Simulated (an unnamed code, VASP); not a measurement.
# GaAs in two plane-wave programs, part 2 of 2

One calculation is typed for both programs; each brings its own data sets. How far apart do they land? The cell is taken from a series of runs on this material, whose earlier steps may have relaxed, scaled, displaced or heated it; both programs get it as it stands.

VASP 6.6.1 and the unnamed code.

So far: The starting structure; VASP: zone-centre phonons, PBEsol.

## (3) the unnamed code: zone-centre phonons, PBEsol

Level of this step: the unnamed code beside VASP: Kohn-Sham DFT, plane waves, PBEsol (unnamed code).

The unnamed code runs on its PAW soft_1 files.

The same cell, functional and mesh now go to the unnamed code, which takes its cutoff from its data sets.

File input.yaml:

```yaml
crystal:
  lattice:
    - [3.951000771, 0.0, 0.0]
    - [-1.9755003855, 3.421667038, 0.0]
    - [0.0, 0.0, 24.9]
  atoms:
    - { symbol: Ga, position: [0.3333333333, 0.6666666667, 0.4133360196] }
    - { symbol: As, position: [0.6666666667, 0.3333333333, 0.3898768318] }
  periodic: [true, true, false]
kpoints:
  mp_grid: { grid: [9, 9, 1] }
hamiltonian:
  xc: pbesol
  pseudopotentials: { kind: paw, paw: { folder: soft_1 }, xc_functional: pbe }
scf:
  occupations: { method: fixed }
output:
  eigenvalues: true
phonons:
  method: dfpt
```

Run with:

```console
$ dft run input.yaml --threads 4 --pin off --max-ram 16384MiB --backend cpu --events-out ev --progress --plain --runs-dir out
```

Numbers of over 12 decimals in the logs are rounded to 6 here.

What it wrote:

```text
Engine: dft, aarch64-unknown-linux-gnu
Pseudopotentials: kind: paw
Pseudopotential: Ga, paw, valence charge 13, recommended cutoff 420 eV (normal), soft_1/Ga.paw
Pseudopotential: As, paw, valence charge 15, recommended cutoff 420 eV (normal), soft_1/As.paw
Functional definition: PBEsol
  exchange = pbesol_x
  correlation = pbesol_c
Crystal: 2 atoms, lattice volume = 336.623 Å³
Basis set: ecut = 420 eV, 6623 PW (Γ), exchange–correlation on 54×54×360 points (8 copies of the dense FFT grid, shifted against one another)
Bands: 18, of which v1, the nominal top of the filled ones, is band 14 counted from 1 (13 counted from 0)
Symmetry: 6 space group operations
k-points: 25 of 81 (irreducible under 2 space group operations, time reversal used)
Non-local potential: Ga, projectors of the file, l = 0: 2, l = 1: 2, l = 2: 3, l = 3: 1
Non-local potential: As, projectors of the file, l = 0: 2, l = 1: 2, l = 2: 3, l = 3: 1
PAW form: soft (Blöchl's): semilocal exchange-correlation on the pseudo side does not see the compensation charge
PAW frozen core: Ga, regenerated for the run's functional, and the local potential with it (the file was generated under x = pbe(κ = 0.804, μ = 0.219515), c = pbe(β = 0.066725))
PAW frozen core: As, regenerated for the run's functional, and the local potential with it (the file was generated under x = pbe(κ = 0.804, μ = 0.219515), c = pbe(β = 0.066725))
PAW one-centre angular grid: Ga, 590 points (default); XC on 64 Gauss nodes
PAW one-centre angular grid: As, 590 points (default); XC on 64 Gauss nodes
Initial density: superposition of atomic densities (neutral atoms: chi_scale 0, normalization atom)
Initial wavefunctions: pseudopotential atomic-orbital guess
Functional: x = pbesol(κ = 0.804, μ = 0.123457), c = pbesol(β = 0.046)
SCF iter   1: F=—  HF=-8556.214992 eV  |F-HF|=—  |Δ(HF+E_count)|=         —  Δρ=1.47e-2  dr2=1.24e0  ethr=3.10e-3  ⟨swp⟩=5.7  Hψ=2215  notcnv=0  defer=48
preconditioner: auto → none  [insulator: Δε(μ)=1.617 eV  Ē_g=14.467 eV  n_scr=14 (ndim 8)  ℏωp=8.6 eV  f_vac=0.792  ε∞_Penn≈1.4]
SCF iter   2: F=—  HF=-8556.065471 eV  |F-HF|=—  |Δ(HF+E_count)|=   1.50e-1  Δρ=8.62e-3  dr2=9.77e-1  ethr=3.10e-3  ⟨swp⟩=4.4  Hψ=1102  notcnv=0  defer=48
SCF iter   3: F=—  HF=-8555.928716 eV  |F-HF|=—  |Δ(HF+E_count)|=   1.37e-1  Δρ=5.37e-3  dr2=2.41e-1  ethr=3.10e-3  ⟨swp⟩=3.7  Hψ=953  notcnv=0  defer=50
SCF iter   4: F=—  HF=-8555.892385 eV  |F-HF|=—  |Δ(HF+E_count)|=   3.63e-2  Δρ=2.28e-3  dr2=2.46e-2  ethr=8.62e-4  ⟨swp⟩=2.8  Hψ=709  notcnv=0  defer=50
SCF iter   5: F=—  HF=-8555.887788 eV  |F-HF|=—  |Δ(HF+E_count)|=   4.60e-3  Δρ=6.82e-4  dr2=9.45e-4  ethr=8.77e-5  ⟨swp⟩=3.5  Hψ=817  notcnv=0  defer=50
SCF iter   6: F=—  HF=-8555.887953 eV  |F-HF|=—  |Δ(HF+E_count)|=   1.65e-4  Δρ=1.45e-4  dr2=2.61e-5  ethr=3.38e-6  ⟨swp⟩=2.8  Hψ=979  notcnv=0  defer=50
SCF iter   7: F=—  HF=-8555.887961 eV  |F-HF|=—  |Δ(HF+E_count)|=   7.73e-6  Δρ=5.14e-5  dr2=3.87e-6  ethr=9.30e-8  ⟨swp⟩=2.7  Hψ=899  notcnv=0  defer=50
SCF iter   8: F=—  HF=-8555.887962 eV  |F-HF|=—  |Δ(HF+E_count)|=   5.00e-7  Δρ=5.58e-6  dr2=9.92e-8  ethr=1.38e-8  ⟨swp⟩=2.2  Hψ=749  notcnv=0  defer=47
SCF iter   9: F=—  HF=-8555.887966 eV  |F-HF|=—  |Δ(HF+E_count)|=   4.91e-6  Δρ=1.47e-6  dr2=8.97e-9  ethr=3.54e-10  ⟨swp⟩=3.0  Hψ=1032  notcnv=0  defer=44
SCF iter  10: F=—  HF=-8555.887966 eV  |F-HF|=—  |Δ(HF+E_count)|=   4.62e-9  Δρ=2.91e-7  dr2=2.27e-10  ethr=3.20e-11  ⟨swp⟩=3.3  Hψ=1023  notcnv=0  defer=44
SCF iter  11: F=-8555.887966 eV  HF=-8555.887966 eV  |F-HF|=3.09e-11  |Δ(HF+E_count)|=    0.00e0  Δρ=4.19e-8  dr2=1.00e-11  ethr=1.00e-12  ⟨swp⟩=17.5  Hψ=3888  notcnv=0
SCF 1 converged in 11 iterations: F = -8555.887966 eV  dr2 = 1.00e-11
  greatest PAW one-centre occupation: 0.999 electrons in one spin orbital (limit 2), on the As atom at site 1 (counted from 0), in its partial waves of l = 2
DFPT response loops at Γ: preconditioner auto → none (the input reference at scf.mixing.eps_inf says where Resta's filter doesn't serve); β = 0.50; Broyden in place of MSR1
SCF converged after 11 iterations
Free energy (F): -8555.887966 eV
Harris-Foulkes:  -8555.887966 eV  (|F-HF|=3.09e-11)
Internal energy: -8555.887966 eV  (E = F + TS)
E sigma→0 (E₀):  -8555.887966 eV
Fermi energy:    -5.252687 eV
--- Per-component energies (eV) ---
  E_band       = -670.306294
  E_kinetic    = 208.774475
  E_local      = -32779.131930  (includes V_loc(G=0)·N_el)
  E_nonlocal   = -485.522485
  E_hartree    = 16515.116699
  E_xc         = -132.121795
  E_vxc        = -128.692971  (∫ρ·V_xc dr)
  E_paw        = -3920.786728  (= ΣΔE_a)
  E_vpaw       = -515.966440  (= ΣTr[D̂ρ^β])
  E_aug_tail   = -0.000215  (compensation charges beyond the density's cutoff)
  E_ewald      = 12035.954603
  E_core_change = 1.829409  (= ΣΔE_core)
  E_smearing   = -0.000000  (= −TS)
  E_closure    = -0.000000  (closes the sum)
  Σ components = -8555.887966   (vs F -8555.887966, Δ=0.00e0)
--- Band table (eV; the first three rows and the last of 25) ---
  k-point 0: bands = [... 10 lower, -16.5855, -7.8279, -5.2527, -5.2527, -3.7109, -1.7749 (-1.7749°), -0.2106, -0.0572]
  k-point 1: bands = [... 10 lower, -16.4616, -7.8574, -6.3801, -5.5058, -2.7596, -1.6009 (-1.6010°), -0.2304, -0.0407]
  k-point 2: bands = [... 10 lower, -16.1039, -8.7494, -6.8710, -6.0252, -2.4352, -1.5924 (-1.5924°), 0.1490, 0.4536]
  k-point 24: bands = [... 10 lower, -15.2949, -10.5010, -7.6697, -6.0429, -2.6459, 0.0001 (0.0001°), 0.3000, 1.2303]
  ° read free of the cell's end (the report's vacuum.weakly_bound_levels)
--- Phonons (Γ-DFPT): 4 representative perturbations + reference, on 25 of 81 k-points (Σ response iterations 16) ---
  k mesh reduced under 2 symmetry operations, with k and −k counted as one. Each operation leaves every solved perturbation unchanged. A smaller set is not used because it would not reduce the number of displacements times k-points to solve
  ASR residual: 6.752e-5 → 0.000e0 eV/Å²; symmetrization residual: 5.718e-5 eV/Å²
  ASR residual per site (eV/Å²): 6.75e-5 2.66e-5
  Γ frequencies (cm⁻¹): 0.00 0.00 0.00 145.00 301.99 301.99
  non-analytic LO–TO correction: not included (Born effective charges unavailable; polar crystals: no LO–TO splitting at Γ)
```

Run time: 26 s. Hardware: 4 threads of Arm Neoverse V1, shared host; peak memory 1 GiB.

## (4) Differences

Known differences besides the potentials themselves: fixed occupations in the unnamed code, narrow Gaussian smearing in VASP; the unnamed code cuts the interaction across the vacuum, VASP repeats the sheet with a dipole correction (LDIPOL); the data sets hold 28 valence electrons in the unnamed code (on its PAW soft_1 files) and 18 in VASP; the cutoff is 420 eV in the unnamed code and 500 eV in VASP; the unnamed code makes its cores anew for this functional, VASP keeps those of its PBE data sets. Total energies have different zeros and are not compared.

The two programs side by side:

```csv
quantity,unnamed code,VASP,difference
frequency 1 of the sorted lists (cm⁻¹),0.0,-95.2,+95.2
```

That frequency is where the two lists differ most. Here are all the zone-centre modes by rising frequency (cm⁻¹; imaginary ones negative). Three are rigid translations and should lie at zero:

```csv
program,modes
unnamed code,"0.0, 0.0, 0.0, 145.0, 302.0, 302.0"
VASP,"-95.2, -0.2, -0.2, 133.1, 303.0, 303.0"
```

Not compared: the zone-centre modes one by one (VASP has an acoustic mode far from zero). Where the cell holds vacuum, a pressure given here is an average over it and none of the material.

## (5) Further runs

Further runs change the set-up of one program: the unnamed code's method, potentials or start, or VASP's data sets, cutoff or form of LDA. The table gives that difference for each run.

```csv
run,frequency 1 of the sorted lists (cm⁻¹)
as above,95
VASP with the data sets Ga_d and As_d and a cutoff of 600 eV,135
```

## (6) Summary of results

- difference in frequency 1 of the sorted lists (zone-centre phonons, PBEsol): 95 cm⁻¹

The difference in frequency 1 of the sorted lists is 95 cm⁻¹ (zone-centre phonons, PBEsol). The data sets hold unlike numbers of valence electrons (28 in the unnamed code and 18 in VASP), so part of the differences may come from the potentials. Zone-centre phonons, PBEsol, VASP with the data sets Ga_d and As_d and a cutoff of 600 eV: the difference in frequency 1 of the sorted lists goes from 95 to 135 cm⁻¹. Such differences can come from data sets, numerical settings and the points named under the comparisons, not from the functional's error against experiment.

## Rerun: the dipole correction in a response run

The main run discussed here is shown in an earlier part, not in this one.

The input of VASP's phonon run of GaAs at PBEsol with ENCUT = 500 combines linear response (IBRION = 8) with the dipole correction (LDIPOL). VASP doesn't warn of that, but in this version the combination can spoil the modes that move atoms along the normal. The modes show it: a free slab can be moved in any direction at no cost, so three of them must be zero, yet only two lie within 10 cm⁻¹ of zero.

The rerun leaves the dipole correction out. Changes to INCAR:

```diff
-LDIPOL = .TRUE.
-IDIPOL = 3
-DIPOL = 0.5 0.5 0.402
-LVHAR = .TRUE.
-KPAR = 2
+KPAR = 4
```

KPAR shares the k points among the ranks. The runs of the test:

| run | LDIPOL |
| --- | --- |
| first run | on |
| rerun | off |
| finite displacements | on |

The modes in cm⁻¹, with imaginary ones negative and each column sorted, so that a row need not be the same vibration throughout:

| no. | first run | rerun | finite displacements | unnamed code, unchanged |
| --- | --- | --- | --- | --- |
| 1 | -95.2 | -0.3 | -0.1 | 0.0 |
| 2 | -0.2 | -0.2 | -0.1 | 0.0 |
| 3 | -0.2 | -0.2 | 0.0 | 0.0 |
| 4 | 133.1 | 144.4 | 144.2 | 145.0 |
| 5 | 303.0 | 303.0 | 303.0 | 302.0 |
| 6 | 303.0 | 303.0 | 303.0 | 302.0 |

Finite displacements (IBRION = 6) are an independent check, and do work with the dipole correction. Row by row, the rerun and that check differ by at most 0.2 cm⁻¹. The first run was on 2 MPI ranks of AMD EPYC 7R43 (Zen 3), shared host. The new runs used another build of VASP 6.6.1, on 4 MPI ranks of AMD EPYC (Zen 4) in a virtual machine, shared host.

The same test was made on these other runs of the study (modes are numbered from the lowest):

| run | quantity | first | rerun |
| --- | --- | --- | --- |
| PBEsol phonon run, Ga_d + As_d | mode 1 (cm⁻¹) | -134.8 | -0.4 |
|  | mode 4 (cm⁻¹) | 202.6 | 144.6 |

The run with the data sets Ga_d and As_d had the dipole correction on too, so the difference in frequency given for it above doesn't measure what the data sets change. Row by row, its rerun and the unnamed code differ by at most 0.8 cm⁻¹.

Row by row, the first run and the rerun differ most at no. 1 (-95.2 against -0.3 cm⁻¹) and no. 4 (133.1 against 144.4 cm⁻¹). Row by row, the rerun and the unnamed code differ by at most 1.0 cm⁻¹. These values supersede the first ones. Other numbers and conclusions that rest on the first run may be off too.

[Lines on the potential files, build, host, timing and source positions are cut from VASP's logs without a mark.]

[Logs are printed without paths, hosts, clocks, repeated set-up lines and the standing remarks that a program may print on its own settings, such as how far it seeks lower states.]

[Hosts, paths, dates, database ids (printed as entryN), source tags and the programs' standing remarks are cut or masked in the printed files.]

[VASP runs that did not converge can be left out without a line of their own.]
